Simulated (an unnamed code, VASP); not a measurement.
# GaAs: VASP beside the unnamed code

One calculation is typed for both programs; each brings its own data sets and cutoff. How far apart do they land?

Calculated with the unnamed code; plane waves, with VASP 6.6.1 beside it; G0W0 gap at PBE.

## Step 1: The starting structure

It takes space group F-43m (No. 216, cubic). The conventional cell has a = 5.654 Å, b = 5.654 Å, c = 5.654 Å, α = 90.00°, β = 90.00°, γ = 90.00°. Ga has 4 As at 2.45 Å nearest. Nearest to As lie 4 Ga at 2.45 Å. Farther neighbours are not listed.

Structure file:

```cif
data_structure
_symmetry_space_group_name_H-M 'P 1'
_symmetry_Int_Tables_number 1
_cell_length_a 3.9978
_cell_length_b 3.9978
_cell_length_c 3.9978
_cell_angle_alpha 60.000
_cell_angle_beta 60.000
_cell_angle_gamma 60.000
_cell_volume 45.18
loop_
_atom_site_label
_atom_site_type_symbol
_atom_site_fract_x
_atom_site_fract_y
_atom_site_fract_z
_atom_site_occupancy
Ga1 Ga 0.00000 0.00000 0.00000 1
As2 As 0.25000 0.25000 0.25000 1
```

## Step 2: VASP: G0W0 gap, PBE

Quasiparticle shifts depend on high empty states and on the cores, so they are the hardest test of two PAW sets.

Lines of VASP's logs that name or quote its potential files are left out.

The run reads the wave functions of an earlier VASP run, which isn't shown here.

File INCAR:

```
SYSTEM = GaAs
PREC = Accurate
ENCUT = 430
ISMEAR = 0
SIGMA = 0.01
LREAL = .FALSE.
GGA = PE
NBANDS = 176
ALGO = EVGW0
NELMGW = 1
ENCUTGW = 140
NOMEGA = 48
PRECFOCK = Fast
NBANDSGW = 24
LWAVE = .FALSE.
LCHARG = .FALSE.
```

File POSCAR:

```
GaAs
1.0
    0.0000000000      2.8268500000      2.8268500000
    2.8268500000      0.0000000000      2.8268500000
    2.8268500000      2.8268500000      0.0000000000
Ga As
1 1
Direct
    0.0000000000      0.0000000000      0.0000000000
    0.2500000000      0.2500000000      0.2500000000
```

File KPOINTS:

```
Automatic mesh
0
Gamma
6 6 6
0 0 0
```

Potentials, in the order of the species: Ga_d_GW and As_GW (PBE family, release 64).

On the command line:

```console
mpirun -np 8 vasp_std
```

Numbers of over 12 decimals in the logs are rounded to 6 here.

The program printed:

```text
[banner, memory and clock lines left out]
running    8 mpi-ranks, on    1 nodes
 distrk:  each k-point on    8 cores,    1 groups
 distr:  one band on    1 cores,    8 groups

 POSCAR found type information on POSCAR GaAs
 POSCAR found :  2 types and       2 ions
|                                                                             |
|           W    W    AA    RRRRR   N    N  II  N    N   GGGG   !!!           |
|           W    W   A  A   R    R  NN   N  II  NN   N  G    G  !!!           |
|           W    W  A    A  R    R  N N  N  II  N N  N  G       !!!           |
|           W WW W  AAAAAA  RRRRR   N  N N  II  N  N N  G  GGG   !            |
|           WW  WW  A    A  R   R   N   NN  II  N   NN  G    G                |
|           W    W  A    A  R    R  N    N  II  N    N   GGGG   !!!           |
|                                                                             |
|     For optimal performance we recommend to set                             |
|       NCORE = 2 up to number-of-cores-per-socket                            |
|     NCORE specifies how many cores store one orbital (NPAR=cpu/NCORE).      |
|     This setting can greatly improve the performance of VASP for DFT.       |
|     The default, NCORE=1 might be grossly inefficient on modern             |
|     multi-core architectures or massively parallel machines. Do your [...]  |
|     Unfortunately you need to use the default for GW and RPA                |
|     calculations (for HF NCORE is supported but not extensively tested      |
|     yet).                                                                   |
|                                                                             |

|                                                                             |
|           W    W    AA    RRRRR   N    N  II  N    N   GGGG   !!!           |
|           W    W   A  A   R    R  NN   N  II  NN   N  G    G  !!!           |
|           W    W  A    A  R    R  N N  N  II  N N  N  G       !!!           |
|           W WW W  AAAAAA  RRRRR   N  N N  II  N  N N  G  GGG   !            |
|           WW  WW  A    A  R   R   N   NN  II  N   NN  G    G                |
|           W    W  A    A  R    R  N    N  II  N    N   GGGG   !!!           |
|                                                                             |
|     The default for ENCUTGWSOFT is different in this version of VASP.       |
|     please manually set ENCUTGWSOFT =140 in the INCAR file.                 |
|                                                                             |

 LDA part: xc-table for (Slater+PW92), standard interpolation
 found WAVECAR, reading the header
 POSCAR, INCAR and KPOINTS ok, starting setup
 FFT: planning ... GRIDC
 FFT: planning ... GRID_SOFT
 FFT: planning ... GRID
 reading WAVECAR
 the WAVECAR file was read successfully
 initial charge from wavefunction

 The Fermi energy was updated, please check that it is located mid-gap
 values below the HOMO (VB) or above the LUMO (CB) will cause erroneous energies
 E-fermi :   4.1093

 calculate exact exchange contribution
 the WAVEDER file was read successfully
|                                                                             |
|           W    W    AA    RRRRR   N    N  II  N    N   GGGG   !!!           |
|           W    W   A  A   R    R  NN   N  II  NN   N  G    G  !!!           |
|           W    W  A    A  R    R  N N  N  II  N N  N  G       !!!           |
|           W WW W  AAAAAA  RRRRR   N  N N  II  N  N N  G  GGG   !            |
|           WW  WW  A    A  R   R   N   NN  II  N   NN  G    G                |
|           W    W  A    A  R    R  N    N  II  N    N   GGGG   !!!           |
|                                                                             |
|     Automatic setting of frequency mesh for GW failed. Frequency mesh       |
|     properly not suitable for determining QP energies. Consider             |
|     increasing number of kpoints.                                           |
|                                                                             |

energies w=
    0.000    0.000    0.250    0.000    0.499    0.000    0.746    0.000
    0.990    0.000    1.230    0.000    1.467    0.000    1.699    0.000
    1.926    0.000    2.150    0.000    2.369    0.000    2.585    0.000
    2.798    0.000    3.008    0.000    3.217    0.000    3.425    0.000
    3.632    0.000    3.841    0.000    4.051    0.000    4.263    0.000
    4.480    0.000    4.702    0.000    4.930    0.000    5.167    0.000
    5.414    0.000    5.672    0.000    5.945    0.000    6.235    0.000
    6.546    0.000    6.882    0.000    7.247    0.000    7.649    0.000
    8.094    0.000    8.593    0.000    9.160    0.000    9.809    0.000
   10.565    0.000   11.461    0.000   12.538    0.000   13.865    0.000
   15.540    0.000   17.723    0.000   20.684    0.000   24.924    0.000
   31.486    0.000   42.958    0.000   68.005    0.000  164.767    0.000
 responsefunction array rank=     176
 LDA part: xc-table for (Slater+PW92), standard interpolation

 allocating   6 responsefunctions rank=   176
 shmem allocating  48 responsefunctions rank=   176
 response function shared by NCSHMEM nodes    1
 Doing            6  frequencies on each core in blocks of           48
NQ=   1    0.0000    0.0000    0.0000,
|.........|.........|.........|.........|.........|.........|.........|.........
 performed        784000 updates of chi_q(r,r)
 total number of BLAS operations        179.24 Gflops
NQ=   2    0.1667    0.0000    0.0000,
|.........|.........|.........|.........|.........|.........|.........|.........
 performed       2142000 updates of chi_q(r,r)
 total number of BLAS operations        497.13 Gflops
NQ=   3    0.3333    0.0000    0.0000,
|.........|.........|.........|.........|.........|.........|.........|.........
 performed       3500000 updates of chi_q(r,r)
 total number of BLAS operations        815.02 Gflops
NQ=   4    0.5000    0.0000    0.0000,
|.........|.........|.........|.........|.........|.........|.........|.........
 performed       4656000 updates of chi_q(r,r)
 total number of BLAS operations       1076.08 Gflops
NQ=   5    0.1667    0.1667    0.0000,
|.........|.........|.........|.........|.........|.........|.........|.........
 performed       6014000 updates of chi_q(r,r)
 total number of BLAS operations       1386.58 Gflops
NQ=   6    0.3333    0.1667    0.0000,
|.........|.........|.........|.........|.........|.........|.........|.........
 performed       8099000 updates of chi_q(r,r)
 total number of BLAS operations       1863.08 Gflops
NQ=   7    0.5000    0.1667    0.0000,
|.........|.........|.........|.........|.........|.........|.........|.........
 performed      10184000 updates of chi_q(r,r)
 total number of BLAS operations       2333.96 Gflops
NQ=   8   -0.3333    0.1667    0.0000,
|.........|.........|.........|.........|.........|.........|.........|.........
 performed      12269000 updates of chi_q(r,r)
 total number of BLAS operations       2793.69 Gflops
NQ=   9   -0.1667    0.1667    0.0000,
|.........|.........|.........|.........|.........|.........|.........|.........
 performed      14084000 updates of chi_q(r,r)
 total number of BLAS operations       3184.25 Gflops
NQ=  10    0.3333    0.3333    0.0000,
|.........|.........|.........|.........|.........|.........|.........|.........
 performed      15442000 updates of chi_q(r,r)
 total number of BLAS operations       3498.43 Gflops
NQ=  11    0.5000    0.3333    0.0000,
|.........|.........|.........|.........|.........|.........|.........|.........
 performed      17527000 updates of chi_q(r,r)
 total number of BLAS operations       3992.00 Gflops
NQ=  12   -0.3333    0.3333    0.0000,
|.........|.........|.........|.........|.........|.........|.........|.........
 performed      19342000 updates of chi_q(r,r)
 total number of BLAS operations       4421.59 Gflops
NQ=  13    0.5000    0.5000    0.0000,
|.........|.........|.........|.........|.........|.........|.........|.........
 performed      20379000 updates of chi_q(r,r)
 total number of BLAS operations       4672.98 Gflops
NQ=  14    0.5000    0.3333    0.1667,
|.........|.........|.........|.........|.........|.........|.........|.........
 performed      22717000 updates of chi_q(r,r)
 total number of BLAS operations       5220.11 Gflops
NQ=  15   -0.3333    0.3333    0.1667,
|.........|.........|.........|.........|.........|.........|.........|.........
 performed      24920000 updates of chi_q(r,r)
 total number of BLAS operations       5741.67 Gflops
NQ=  16   -0.3333    0.5000    0.1667,
|.........|.........|.........|.........|.........|.........|.........|.........
 performed      26743000 updates of chi_q(r,r)
 total number of BLAS operations       6173.26 Gflops
 resolving degeneracies of screened two electron integrals

 calculate QP shifts <psi_nk| G(iteration)W_0 |psi_nk>: iteration 1
 entering main loop
```

Hardware: 8 MPI ranks of AMD EPYC 7R43 (Zen 3), shared host.

From OUTCAR (step 2):

```text
ion  position               nearest neighbor table
   1  0.000  0.000  0.000-   2 2.45   2 2.45   2 2.45   2 2.45
   2  0.250  0.250  0.250-   1 2.45   1 2.45   1 2.45   1 2.45

  LATTYP: Found a face centered cubic cell.
 ALAT       =     5.6537000000

 Subroutine GETGRP returns: Found 24 space group operations
 (whereof 24 operations were pure point group operations)

The static configuration has the point symmetry T_d .

 Found     16 irreducible k-points:

   k-points           NKPTS =     16   k-points in BZ     NKDIM =    216   number of bands    NBANDS=    176

   dimension x,y,z NGX =    28 NGY =   28 NGZ =   28
   dimension x,y,z NGXF=    56 NGYF=   56 NGZF=   56

   ENCUT  =  430.0 eV  31.60 Ry    5.62 a.u.   6.76  6.76  6.76*2*pi/ulx,y,z

   NELECT =      18.0000    total number of electrons

  energy-cutoff  :      430.00
  volume of cell :       45.18
      direct lattice vectors                 reciprocal lattice vectors
     0.000000000  2.826850000  2.826850000    -0.176875321  0.176875321  0.176875321
     2.826850000  0.000000000  2.826850000     0.176875321 -0.176875321  0.176875321
     2.826850000  2.826850000  0.000000000     0.176875321  0.176875321 -0.176875321

 k-points in reciprocal lattice and weights: Automatic mesh
   0.00000000  0.00000000  0.00000000       0.005
   0.16666667  0.00000000  0.00000000       0.037
   0.33333333  0.00000000  0.00000000       0.037
   0.50000000  0.00000000  0.00000000       0.019
   0.16666667  0.16666667  0.00000000       0.028
   0.33333333  0.16666667  0.00000000       0.111
   0.50000000  0.16666667  0.00000000       0.111
  -0.33333333  0.16666667  0.00000000       0.111
  -0.16666667  0.16666667  0.00000000       0.056
[...]
-0.33333333  0.33333333  0.16666667       0.111
  -0.33333333  0.50000000  0.16666667       0.056

 E-fermi :   4.1093

 QP shifts <psi_nk| G(iteration)W_0 |psi_nk>: iteration 1
 for sc-GW calculations column KS-energies equals QP-energies in previous step
 and V_xc(KS)=  KS-energies - (<T + V_ion + V_H > + <T+V_H+V_ion>^1  + <V_x>^1)
 k-point   1 :       0.0000    0.0000    0.0000
  band No.  KS-energies  QP-energies   sigma(KS)   V_xc(KS)     V^pw_x(r,r')   Z            occupation Imag(sigma)
    ...
      6      -8.8725      -9.2830     -11.7904     -11.1370     -18.1143       0.6282       2.0000       0.7514
      7       3.8563       3.3547     -12.5085     -11.8420     -13.3788       0.7526       2.0000      -0.0706
      8       3.8563       3.3547     -12.5085     -11.8420     -13.3788       0.7526       2.0000      -0.0706
      9       3.8563       3.3547     -12.5085     -11.8420     -13.3788       0.7526       2.0000      -0.0706
     10       4.3623       4.7511     -10.9797     -11.4873      -7.5098       0.7659       0.0000      -0.2041
     11       7.5756       7.5830      -9.9998     -10.0096      -5.6704       0.7545       0.0000      -0.1955
     12       7.5756       7.5830      -9.9998     -10.0096      -5.6704       0.7545       0.0000      -0.1955
     13       7.5756       7.5830      -9.9998     -10.0096      -5.6704       0.7545       0.0000      -0.1955
    ...

 k-point   2 :       0.1667    0.0000    0.0000
  band No.  KS-energies  QP-energies   sigma(KS)   V_xc(KS)     V^pw_x(r,r')   Z            occupation Imag(sigma)
    ...
      6      -8.5522      -8.9932     -12.0177     -11.3268     -18.2458       0.6383       2.0000       0.7263
      7       1.1406       0.6917     -11.9771     -11.3648     -13.4851       0.7332       2.0000      -0.0602
      8       3.4748       2.9525     -12.3263     -11.6309     -13.2723       0.7512       2.0000      -0.0698
      9       3.4748       2.9525     -12.3263     -11.6309     -13.2723       0.7512       2.0000      -0.0698
     10       5.4794       5.6894     -10.5912     -10.8666      -6.9154       0.7625       0.0000      -0.1886
     11       8.1227       8.1482     -10.1318     -10.1660      -5.6575       0.7491       0.0000      -0.2037
     12       8.1227       8.1482     -10.1318     -10.1660      -5.6575       0.7491       0.0000      -0.2037
     13       8.5306       8.5960     -10.2820     -10.3694      -5.8201       0.7474       0.0000      -0.2073
    ...

 k-point   3 :       0.3333    0.0000    0.0000
  band No.  KS-energies  QP-energies   sigma(KS)   V_xc(KS)     V^pw_x(r,r')   Z            occupation Imag(sigma)
    ...
      6      -7.7250      -8.2053     -12.4744     -11.7460     -18.4265       0.6594       2.0000       0.6613
      7      -1.5267      -2.0772     -11.6218     -10.8424     -14.5165       0.7062       2.0000       0.0602
      8       2.9279       2.3746     -12.1796     -11.4385     -13.3208       0.7465       2.0000      -0.0659
      9       2.9279       2.3746     -12.1796     -11.4385     -13.3208       0.7465       2.0000      -0.0659
     10       5.0622       5.2183     -10.2304     -10.4336      -6.5625       0.7680       0.0000      -0.1914
     11       8.5407       8.5428      -9.8895      -9.8923      -5.2961       0.7478       0.0000      -0.2100
     12       8.5407       8.5428      -9.8895      -9.8923      -5.2961       0.7478       0.0000      -0.2100
     13      11.0984      11.1386      -9.8282      -9.8831      -4.4973       0.7337       0.0000      -0.3087
    ...

 k-point   4 :       0.5000    0.0000    0.0000
  band No.  KS-energies  QP-energies   sigma(KS)   V_xc(KS)     V^pw_x(r,r')   Z            occupation Imag(sigma)
    ...
      6      -7.1077      -7.5921     -12.8597     -12.1357     -18.6086       0.6690       2.0000       0.6053
      7      -2.7879      -3.3711     -11.2505     -10.4146     -14.7251       0.6977       2.0000       0.1615
      8       2.7126       2.1479     -12.1428     -11.3841     -13.3691       0.7443       2.0000      -0.0640
      9       2.7126       2.1479     -12.1428     -11.3841     -13.3691       0.7443       2.0000      -0.0640
     10       4.8459       4.9890     -10.2137     -10.3998      -6.5996       0.7686       0.0000      -0.1934
     11       8.4804       8.4552      -9.6933      -9.6598      -5.1386       0.7504       0.0000      -0.2070
     12       8.4804       8.4552      -9.6933      -9.6598      -5.1386       0.7504       0.0000      -0.2070
     13      11.6025      11.3663      -7.9599      -7.6431      -2.6371       0.7451       0.0000      -0.2871
    ...

[... 4 further parts left out ...]
```

## Does the coarse frequency grid matter?

Before these numbers are used, one warning in the log of VASP's run of step 2 needs an answer:

```text
 -----------------------------------------------------------------------------
|                                                                             |
|           W    W    AA    RRRRR   N    N  II  N    N   GGGG   !!!           |
|           W    W   A  A   R    R  NN   N  II  NN   N  G    G  !!!           |
|           W    W  A    A  R    R  N N  N  II  N N  N  G       !!!           |
|           W WW W  AAAAAA  RRRRR   N  N N  II  N  N N  G  GGG   !            |
|           WW  WW  A    A  R   R   N   NN  II  N   NN  G    G                |
|           W    W  A    A  R    R  N    N  II  N    N   GGGG   !!!           |
|                                                                             |
|     Automatic setting of frequency mesh for GW failed. Frequency mesh       |
|     properly not suitable for determining QP energies. Consider             |
|     increasing number of kpoints.                                           |
|                                                                             |
 -----------------------------------------------------------------------------
```

The input set NOMEGA = 48 and nothing else about the grid, which reaches 165 eV with a spacing of 0.76 eV near 10 eV. Its first step, 0.25 eV, is too large beside a starting gap of 0.51 eV. The warning suggests more k points, but the grid itself can be refined on the same mesh. A coarse grid also brings a wide broadening, because the default CSHIFT goes as OMEGAMAX/NOMEGA, and that shifts the quasiparticle levels.

The cure is more frequencies, with the end of the grid's dense part (OMEGAMAX) set by hand. CSHIFT is fixed as well, or the broadening would change with every grid. After a fresh ground state and empty bands, the GW step runs with these changes:

```diff
-NOMEGA = 48
+NOMEGA = 384
+MAXMEM = 1400
+OMEGAMAX = 30
+CSHIFT = 0.2
```

MAXMEM only caps each rank's memory. Started by `mpirun -np 8 vasp_std`, it gives these band edges in OUTCAR:

```text
 k-point   1 :       0.0000    0.0000    0.0000
  band No.  KS-energies  QP-energies   sigma(KS)   V_xc(KS)     V^pw_x(r,r')   Z            occupation Imag(sigma)
    ...
      9       3.8563       3.3879     -12.4651     -11.8420     -13.3788       0.7517       2.0000       0.0142
     10       4.3623       4.7574     -10.9680     -11.4873      -7.5098       0.7609       0.0000      -0.0630
```

One finer run alone wouldn't show convergence, so it is part of a series:

| run | NOMEGA | OMEGAMAX (eV) | CSHIFT (eV) | spacing near 10 eV (eV) | grid warning | gap (eV) |
| --- | --- | --- | --- | --- | --- | --- |
| first run | 48 | default | default | 0.76 | yes | 1.396 |
| the same again | 48 | default | default | 0.76 | yes | 1.396 |
| test | 192 | 30 | 0.4 | 0.19 | no | 1.409 |
| test | 192 | 30 | 0.2 | 0.19 | no | 1.371 |
| rerun | 384 | 30 | 0.2 | 0.15 | no | 1.369 |
| test | 384 | 30 | 0.1 | 0.15 | no | 1.354 |

Doubling the grid from 192 to 384 points moves the gap by 2 meV, and the warning is gone. Halving the broadening from 0.4 to 0.2 eV moves it by 38 meV, and halving it again by 15 meV. The rerun is thus converged in the frequency integration to about 0.04 eV. The first run was on 8 MPI ranks of AMD EPYC 7R43 (Zen 3), shared host. The new runs used another build of VASP 6.6.1, on 8 MPI ranks of AMD EPYC (Zen 4) in a virtual machine, shared host.

The gap goes from 1.396 to 1.369 eV. So the coarse grid happened to matter little here, which only the rerun could show. The reruns keep the bands, response cutoff and k mesh of the first, so they say nothing about convergence in those.

(Part 1 of 2 ends here.)

[Lines on the potential files, build, host, timing and source positions are cut from VASP's logs without a mark.]

[Logs are printed without paths, hosts, clocks, repeated set-up lines and the standing remarks that a program may print on its own settings, such as how far it seeks lower states.]

[Hosts, paths, dates, database ids (printed as entryN), source tags and the programs' standing remarks are cut or masked in the printed files.]
